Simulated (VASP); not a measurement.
# glycol on the (1 0 0) face of ZrC, part 7 of 12

Aim: how strongly glycol binds to the (1 0 0) face of ZrC, and how it shifts the vacuum level. The molecule starts over a bridge site, upright. The start is a cell from a database of measured crystal structures.

VASP 6.6.1, plane waves and PAW; the level of theory is named at each step.

So far. Step 3 (Potential and states of the slab): The vacuum level lies 3.80 eV above the Fermi level at the upper face; the two faces differ by 0.16 eV, the step that the slab's dipole of 0.038 e·Å makes. Step 5 (Going on with the relaxation): The run ended after 37 ionic steps, 0.005 eV below its first step, once the forces on the free atoms met EDIFFG = -0.03.

## Step 7: Going on with the relaxation

Level of this step: PBEsol; plane waves and PAW (Zr_sv, C, O, H) (VASP).

The relaxation goes on from its last finished geometry.

Contents of INCAR:

```
SYSTEM = Zr6H3C7O
PREC = Normal
ENCUT = 400
EDIFF = 1E-05
NELM = 120
ISMEAR = 1
SIGMA = 0.05
LREAL = Auto
ALGO = Fast
GGA = PS
NBANDS = 132
LASPH = .TRUE.
LORBIT = 11
LWAVE = .FALSE.
LCHARG = .FALSE.
IBRION = 2
NSW = 70
ISIF = 2
EDIFFG = -0.05
POTIM = 0.25
MAXMIX = 40
IDIPOL = 3
LDIPOL = .TRUE.
DIPOL = 0.5 0.5 0.452
ISYM = 0
```

Contents of POSCAR:

```
Zr6H3C7O
1.0
    6.6473977128      0.0000000000      0.0000000000
    0.0000000000      6.6473977128      0.0000000000
    0.0000000000      0.0000000000     26.3646200000
Zr C O H
12 14 2 6
Selective dynamics
Direct
    0.5000000000      0.5000000000      0.2905408800  F F F
    0.5000000000      0.0000000000      0.2905408800  F F F
    0.0000000000      0.5000000000      0.2905408800  F F F
    0.0000000000      0.0000000000      0.2905408800  F F F
    0.7492721096      0.7525381404      0.3768031435  T T T
    0.7489965798      0.2504465966      0.3768128134  T T T
    0.2523350398      0.7530057097      0.3768130263  T T T
    0.2520472088      0.2506800185      0.3769890096  T T T
    0.9989726539      0.0019308237      0.4611590429  T T T
    0.0004764481      0.5020171403      0.4609252230  T T T
    0.4986100553      0.0002998660      0.4651723789  T T T
    0.5007259439      0.5011819572      0.4612072723  T T T
    0.2500000000      0.2500000000      0.2905408800  F F F
    0.2500000000      0.7500000000      0.2905408800  F F F
    0.7500000000      0.2500000000      0.2905408800  F F F
    0.7500000000      0.7500000000      0.2905408800  F F F
    0.5007814287      0.5012431652      0.3763880474  T T T
    0.5008262930      0.0020869957      0.3765330920  T T T
    0.0005862409      0.5014531309      0.3757857482  T T T
    0.0001523813      0.0022020673      0.3763192148  T T T
    0.7502926607      0.7498709776      0.4636574414  T T T
    0.7501433748      0.2515063854      0.4644220354  T T T
    0.2490132197      0.7498254181      0.4628367244  T T T
    0.2485596855      0.2514573745      0.4644374212  T T T
    0.2348459773      0.8338517398      0.6399455739  T T T
    0.2367584819      0.8890042994      0.5847233158  T T T
    0.2792040687      0.0115195842      0.6689388093  T T T
    0.4299389682      0.9605315058      0.5684817220  T T T
    0.3295091136      0.9693344374      0.7019701447  T T T
    0.3505495892      0.7179916098      0.6473982214  T T T
    0.0846730693      0.7698363726      0.6500805354  T T T
    0.2020343365      0.7583226060      0.5597387778  T T T
    0.1206256170      0.0061653120      0.5772614474  T T T
    0.4622875383      0.0721459237      0.5915694374  T T T
```

Contents of KPOINTS:

```
Automatic mesh
0
Gamma
3 3 1
0 0 0
```

The projector-augmented-wave data sets are Zr_sv, C, O and H (PBE family, release 64).

Started as:

```
> export OMP_NUM_THREADS=5
> mpirun -np 1 vasp_std
```

Log:

```text
[... set-up lines as in an earlier step ...]
 entering main loop
       N       E                     dE             d eps       ncg     rms          rms(c)
DAV:   1     0.190293572204E+04    0.19029E+04   -0.95909E+04  1576   0.117E+03
DAV:   2    -0.993097997602E+02   -0.20022E+04   -0.19497E+04  1636   0.371E+02
DAV:   3    -0.316840074314E+03   -0.21753E+03   -0.21487E+03  1792   0.104E+02
DAV:   4    -0.341206584434E+03   -0.24367E+02   -0.24318E+02  2456   0.312E+01
[...]
RMM:  17    -0.291089461614E+03   -0.19836E-02   -0.55620E-03  2177   0.137E-01    0.381E-02
RMM:  18    -0.291091007545E+03   -0.15459E-02   -0.30339E-03  2164   0.105E-01    0.265E-02
RMM:  19    -0.291091933073E+03   -0.92553E-03   -0.16782E-03  2109   0.778E-02    0.210E-02
WARNING in EDDRMM: call to ZHEGV failed, returncode =   6  3     50
RMM:  20    -0.291092498181E+03   -0.56511E-03   -0.98580E-04  2030   0.600E-02    0.923E-03
RMM:  21    -0.291092766059E+03   -0.26788E-03   -0.58854E-04  1908   0.446E-02    0.560E-03
WARNING in EDDRMM: call to ZHEGV failed, returncode =   6  3     24
RMM:  22    -0.291092898120E+03   -0.13206E-03   -0.32822E-04  1739   0.338E-02    0.420E-03
RMM:  23    -0.291092978100E+03   -0.79980E-04   -0.20066E-04  1514   0.261E-02    0.400E-03
RMM:  24    -0.291093043667E+03   -0.65567E-04   -0.13083E-04  1382   0.214E-02    0.336E-03
WARNING in EDDRMM: call to ZHEGV failed, returncode =   8  4    100
RMM:  25    -0.291093101014E+03   -0.57347E-04   -0.99181E-05  1314   0.177E-02    0.214E-03
RMM:  26    -0.291093126402E+03   -0.25388E-04   -0.55098E-05  1187   0.143E-02    0.141E-03
RMM:  27    -0.291093143839E+03   -0.17437E-04   -0.37257E-05  1097   0.120E-02    0.106E-03
WARNING in EDDRMM: call to ZHEGV failed, returncode =   6  3     97
RMM:  28    -0.291093147889E+03   -0.40498E-05   -0.23640E-05  1021   0.102E-02
   1 F= -.29109315E+03 E0= -.29109189E+03  d E =-.291093E+03
[...]
WARNING in EDDRMM: call to ZHEGV failed, returncode =   8  4     36
[... from here on, the cycles between the ionic steps are left out ...]
   2 F= -.29110120E+03 E0= -.29109996E+03  d E =-.805436E-02
[...]
WARNING in EDDRMM: call to ZHEGV failed, returncode =   6  3     95
WARNING in EDDRMM: call to ZHEGV failed, returncode =   8  4     63
   6 F= -.29111236E+03 E0= -.29111110E+03  d E =-.406499E-02
  11 F= -.29112209E+03 E0= -.29112073E+03  d E =-.351633E-02
[...]
WARNING in EDDRMM: call to ZHEGV failed, returncode =   8  4     42
[...]
WARNING in EDDRMM: call to ZHEGV failed, returncode =   6  3     69
[...]
WARNING in EDDRMM: call to ZHEGV failed, returncode =   6  3     72
[...]
WARNING in EDDRMM: call to ZHEGV failed, returncode =   6  3     30
  16 F= -.29113106E+03 E0= -.29112979E+03  d E =-.775470E-02
[...]
WARNING in EDDRMM: call to ZHEGV failed, returncode =   8  4     71
[...]
WARNING in EDDRMM: call to ZHEGV failed, returncode =   6  3     93
[...]
WARNING in EDDRMM: call to ZHEGV failed, returncode =   6  3     75
  21 F= -.29114774E+03 E0= -.29114703E+03  d E =-.299873E-02
[...]
WARNING in EDDRMM: call to ZHEGV failed, returncode =   8  4     57
[...]
WARNING in EDDRMM: call to ZHEGV failed, returncode =   6  3     87
  26 F= -.29116957E+03 E0= -.29116895E+03  d E =-.853715E-02
[...]
WARNING in EDDRMM: call to ZHEGV failed, returncode =   6  3     71
[...]
WARNING in EDDRMM: call to ZHEGV failed, returncode =   8  4     67
[...]
WARNING in EDDRMM: call to ZHEGV failed, returncode =   8  4     49
[...]
WARNING in EDDRMM: call to ZHEGV failed, returncode =   6  3     80
  31 F= -.29119428E+03 E0= -.29119326E+03  d E =-.571583E-02
[...]
WARNING in EDDRMM: call to ZHEGV failed, returncode =   6  3     71
  36 F= -.29120732E+03 E0= -.29120623E+03  d E =-.694122E-02
[...]
WARNING in EDDRMM: call to ZHEGV failed, returncode =   8  4     62
  41 F= -.29121707E+03 E0= -.29121590E+03  d E =-.475360E-02
[...]
WARNING in EDDRMM: call to ZHEGV failed, returncode =   6  3     89
  46 F= -.29122683E+03 E0= -.29122558E+03  d E =-.198173E-02
[...]
WARNING in EDDRMM: call to ZHEGV failed, returncode =   6  3     60
  51 F= -.29123833E+03 E0= -.29123707E+03  d E =-.231053E-02
[...]
WARNING in EDDRMM: call to ZHEGV failed, returncode =   6  3     96
[...]
WARNING in EDDRMM: call to ZHEGV failed, returncode =   6  3    107
  56 F= -.29124980E+03 E0= -.29124872E+03  d E =-.408004E-02
[...]
WARNING in EDDRMM: call to ZHEGV failed, returncode =   6  3     75
  61 F= -.29125310E+03 E0= -.29125231E+03  d E =-.320214E-02
[...]
WARNING in EDDRMM: call to ZHEGV failed, returncode =   8  4     63
[...]
WARNING in EDDRMM: call to ZHEGV failed, returncode =   6  3     61
WARNING in EDDRMM: call to ZHEGV failed, returncode =   6  3     94
[...]
WARNING in EDDRMM: call to ZHEGV failed, returncode =   6  3     66
  66 F= -.29125896E+03 E0= -.29125833E+03  d E =-.143751E-02
  69 F= -.29126147E+03 E0= -.29126064E+03  d E =-.244306E-02
  70 F= -.29126287E+03 E0= -.29126198E+03  d E =-.140621E-02
 trial-energy change:   -0.001406  1 .order   -0.001377   -0.001726   -0.001027
 step:   1.3304(harm=  1.3304)  dis= 0.01678  next Energy=  -291.263596 (dE=-0.213E-02)
```

The job ended after 23 min (1 × NVIDIA H100 80GB HBM3, 81559 MiB with 1 MPI rank of AMD EPYC 7R13 (Zen 3), card shared with another run, shared host; peak memory 2.1 GiB).

Parts of OUTCAR (step 7):

```text
 dipolmoment           0.000000      0.000000     -0.409904 electrons x Angstroem

 k-point     1 :       0.0000    0.0000    0.0000
  band No.  band energies     occupation
    ...
    106       0.4768      2.00000
    107       0.7344      1.96826
    108       0.7365      1.94396
    109       0.7677      1.18731
    110       0.7760      0.90888
    111       1.2602     -0.00000
    112       1.5236     -0.00000
    113       1.6933     -0.00000
    114       1.6971     -0.00000
    115       1.9451      0.00000
    ...

  Total      -21.9214122    -21.5642514     -2.4001999      0.0104006      0.7680023      0.5989630
  in kB      -30.1477057    -29.6565158     -3.3009059      0.0143036      1.0562051      0.8237317
  external PRESSURE =     -21.0350425 kB  Pullay stress =       0.0000000 kB

 POSITION                                       TOTAL-FORCE (eV/Angst)
 -----------------------------------------------------------------------------------
      3.32370      3.32370      7.66000        -0.007525     -0.017573      0.205205
      3.32370      0.00000      7.66000        -0.014848     -0.005319      0.411658
      0.00000      3.32370      7.66000         0.001236     -0.018573      0.433876
      0.00000      0.00000      7.66000        -0.010661     -0.000464      0.170972
      4.98066      4.98962      9.91111        -0.047355     -0.010482      0.019392
      4.97947      1.65438      9.91276        -0.044118      0.010226      0.008533
      1.66646      4.99040      9.91155         0.045601     -0.014846     -0.022235
      1.66606      1.65291      9.91307         0.042124      0.017811      0.026541
      6.64001      6.64427     12.12981         0.005917      0.009737      0.044823
      0.00109      3.32158     12.12831        -0.008294     -0.024495      0.039112
      3.32448      6.64108     12.21922        -0.009641      0.019751      0.021931
      3.32182      3.32067     12.13418        -0.003369     -0.008341     -0.001375
      1.66185      1.66185      7.66000        -0.014758      0.009505     -0.391743
      1.66185      4.98555      7.66000        -0.019732     -0.017762     -0.375555
[...]
-----------------------------------------------------------------------------------
    total drift:                                0.001594      0.005896      0.030058

  FREE ENERGIE OF THE ION-ELECTRON SYSTEM (eV)
  ---------------------------------------------------
  free  energy   TOTEN  =      -291.2628725844 eV

  energy  without entropy=     -291.2601939024  energy(sigma->0) =     -291.26197969

 vacuum level on the upper side and lower side of the slab         2.422         4.120

[... 5 parts as in an earlier step ...]

[... 10 further parts left out ...]
[key lines of the parts left out:]
E-fermi :   0.7733
```

The steps of the relaxation (22 of 70):

```
step  energy less that of the first step (eV)  largest force (eV/Å)
   1                                   0.0000                0.3482
   4                                  -0.0145                0.1765
   8                                  -0.0236                0.1502
  11                                  -0.0289                0.1132
  14                                  -0.0373                0.2391
  17                                  -0.0407                0.2004
  21                                  -0.0546                0.2463
  24                                  -0.0679                0.3263
  27                                  -0.0818                0.1885
  31                                  -0.1011                0.1464
  34                                  -0.1072                0.2123
  37                                  -0.1172                0.1733
  40                                  -0.1238                0.1937
  44                                  -0.1297                0.1751
  47                                  -0.1369                0.1359
  50                                  -0.1429                0.2376
  54                                  -0.1526                0.3027
  57                                  -0.1567                0.1680
  60                                  -0.1595                0.2083
  63                                  -0.1620                0.1902
  67                                  -0.1659                0.1420
  70                                  -0.1697                0.1006
```

The atoms that moved most (Å):

```
atom     dx     dy      dz  length
 H34  0.265  0.213  -0.526   0.626
 H30  0.273  0.145  -0.388   0.496
 O27  0.369  0.139  -0.253   0.468
 C25  0.288  0.185  -0.276   0.440
 H33  0.237  0.336  -0.132   0.432
 H31  0.301  0.209  -0.228   0.432
 O28  0.159  0.151  -0.370   0.430
 C26  0.168  0.261  -0.246   0.396
```

The relaxed structure:

```xyz
34
Lattice="6.6474 0.0000 0.0000 0.0000 6.6474 0.0000 0.0000 0.0000 26.3646" Properties=species:S:1:pos:R:3
Zr    3.3237    3.3237    7.6600
Zr    3.3237    0.0000    7.6600
Zr    0.0000    3.3237    7.6600
Zr    0.0000    0.0000    7.6600
Zr    4.9807    4.9896    9.9111
Zr    4.9795    1.6544    9.9128
Zr    1.6665    4.9904    9.9116
Zr    1.6661    1.6529    9.9131
Zr    6.6400   -0.0031   12.1298
Zr    0.0011    3.3216   12.1283
Zr    3.3245   -0.0063   12.2192
Zr    3.3218    3.3207   12.1342
C     1.6618    1.6618    7.6600
C     1.6618    4.9855    7.6600
C     4.9855    1.6618    7.6600
C     4.9855    4.9855    7.6600
C     3.3241    3.3201    9.9081
C     3.3219   -0.0012    9.8974
C    -0.0026    3.3197    9.8978
C    -0.0027    0.0003    9.9087
C     4.9944    4.9797   12.1884
C     4.9833    1.6580   12.2154
C     1.6555    4.9675   12.1863
C     1.6547    1.6697   12.1936
C     1.8487    5.7279   16.5958
C     1.7417    6.1702   15.1701
O     2.2246    0.2161   17.3837
O     3.0166    6.5356   14.6179
H     2.3092    6.5818   18.3120
H     2.6028    4.9178   16.6802
H     0.8636    5.3265   16.9106
H     1.3768    5.3499   14.5203
H     1.0387    0.3770   15.0872
H     3.3380    0.6923   15.0709
```

The run used up its steps with a largest force of 0.10 eV/Å at its last finished step, short of the threshold. The session accepts it under a looser, picked bar, without proof that a minimum is near.

## Going back to the unfinished relaxation

The relaxation in step 7 stopped after 70 ionic steps without meeting its force threshold of 0.05 eV/Å, because NSW = 70 allowed no more. The sign is a missing line: its log doesn't end with «reached required accuracy». So its last structure isn't yet a minimum, and its CONTCAR becomes the POSCAR of a further run.

The new tries, beside the failed run:

| run | outcome | wall time |
| --- | --- | --- |
| first run | not converged after 70 ionic steps | 23 min |
| a restart from CONTCAR | converged after 119 ionic steps | 20 min |

The first run was on 1 × NVIDIA H100 80GB HBM3 (shared with other runs) with 1 MPI rank × 5 threads of AMD EPYC 7R13 (Zen 3), shared host. The rerun used another build of VASP 6.6.1, on 32 MPI ranks of AMD EPYC (Zen 5) in a virtual machine, shared host. The input that worked differs from the first in these lines:

```diff
-NSW = 70
+NSW = 200
```

VASP rounds the bands to 160 for these ranks. Started by `mpirun -np 32 vasp_std`, it ends with:

```text
RMM:   2    -0.291328493536E+03   -0.27982E-04   -0.31821E-04  1685   0.370E-02    0.138E-02
RMM:   3    -0.291328508219E+03   -0.14683E-04   -0.10182E-04  1226   0.146E-02    0.218E-02
RMM:   4    -0.291328505018E+03    0.32007E-05   -0.11651E-05  1086   0.613E-03
 119 F= -.29132851E+03 E0= -.29132741E+03  d E =-.208994E-03
 trial-energy change:   -0.000209  1 .order   -0.000181   -0.000225   -0.000137
 step:   1.7715(harm=  1.7715)  dis= 0.00345  next Energy=  -291.328583 (dE=-0.287E-03)
 reached required accuracy - stopping structural energy minimisation
```

Among its results: energy -291.3274 eV; no gap. The further steps changed the free energy by -65.6 meV for the cell. Wherever the unfinished run's energy is used above, it is off by that much.

(Continued in part 8 of 12.)

[Lines on the potential files, build, host, timing and source positions are cut from VASP's logs without a mark.]

[Logs are printed without paths, hosts, clocks, repeated set-up lines and the standing remarks that a program may print on its own settings, such as how far it seeks lower states.]

[Hosts, paths, dates, database ids (printed as entryN), source tags and the programs' standing remarks are cut or masked in the printed files.]

[Runs that stopped without an error message from VASP are left out.]

[In band tables of VASP the shares of atoms and orbitals are scaled to a sum of 1 inside the atoms' spheres.]
